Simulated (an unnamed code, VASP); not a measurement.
**Ba4Te3 in VASP and in the unnamed code**

```
Ba Te
1.0
     6.24715    0.00000    0.00000
     0.00000    6.24715    0.00000
     0.00000    0.00000    6.24715
Ba Te
4 3
Direct
  0.50000 0.50000 0.50000
  0.00000 0.50000 0.50000
  0.50000 0.00000 0.50000
  0.50000 0.50000 0.00000
  0.50000 0.00000 0.00000
  0.00000 0.50000 0.00000
  0.00000 0.00000 0.50000
```

Alike in both runs: task relaxation of cell and atoms; functional PBE; k mesh 4 × 4 × 4; occupations gaussian, width 0.1 eV; no spin polarisation.

|  | VASP | unnamed code |
| --- | --- | --- |
| version | VASP 6.6.1 | unnamed code |
| potentials or method | VASP PAW PBE potentials, release 64 (Ba_sv, Te), cutoff 600 eV | scalar-relativistic, plane waves, PAW |
| valence electrons in the cell | 58 | 88 |

|  | VASP | unnamed code | unnamed code less VASP |
| --- | --- | --- | --- |
| gap on the k mesh at the Fermi level, each at its own relaxed structure (eV) | none | none | - |
| relaxed volume (Å³/atom) | 50.25 | 49.19 | -1.057 |
| relaxed length of the cell vector where the two differ most in proportion (Å) | 7.059 | 7.009 | -0.0498 |

A gap of «none» marks a metal or a gap that the smearing closes. VASP's potentials hold 58 valence electrons a cell and the unnamed code's 88, so a difference there can come from the potentials and not from the codes.

Neither program's run includes spin-orbit coupling. Noted on VASP's run: the volume moved by over 15 %; too few bands were computed for a metal, which may touch its energy and stress.

How long it took:

|  | VASP | unnamed code |
| --- | --- | --- |
| wall time | not given | 107 s |
| run on | 1 core | 1 thread |
| processor | virtual AMD Turin | Arm Neoverse V1 |
| launch command | `mpirun -np 1 vasp_std > vasp.out` | `dft run input.yaml --threads 1 --pin off --max-ram 2048MiB --backend cpu --events-out ev --progress --plain --runs-dir out` |

Each time is that of a single run on a shared host, so it is rough. The unnamed code's time covers its whole relaxation, of 7 steps. The unnamed code was a development build.

Refining the calculation:

There is a warning in the output of the VASP run above:

```
Your highest band is occupied at some k-points! Unless you are
performing a calculation for an insulator or semiconductor, without
unoccupied bands, you have included TOO FEW BANDS!! Please increase
the parameter NBANDS in file INCAR to ensure that the highest band
is unoccupied at all k-points. It is always recommended to include
a few unoccupied bands to accelerate the convergence of
molecular-dynamics runs (even for insulators or semiconductors),
since the presence of unoccupied bands improves wavefunction
prediction and helps to suppress 'band-crossings'.
```

With 34 bands the highest one wasn't always empty. A run without an empty band can't tell whether further states should be occupied, and if they should, its results are off.

The run was repeated with this line in the INCAR, and nothing else changed:

```
NBANDS = 48
```

The warning no longer appears.

|  | first run | second run |
| --- | --- | --- |
| relaxed volume per atom (Å³) | 50.25 | 50.25 |
| relaxed length of the first cell vector (Å) | 7.059 | 7.059 |

Here the values hardly move, which could only be known by checking.

Both runs used VASP 6.6.1, the later one in a build with local bug fixes.
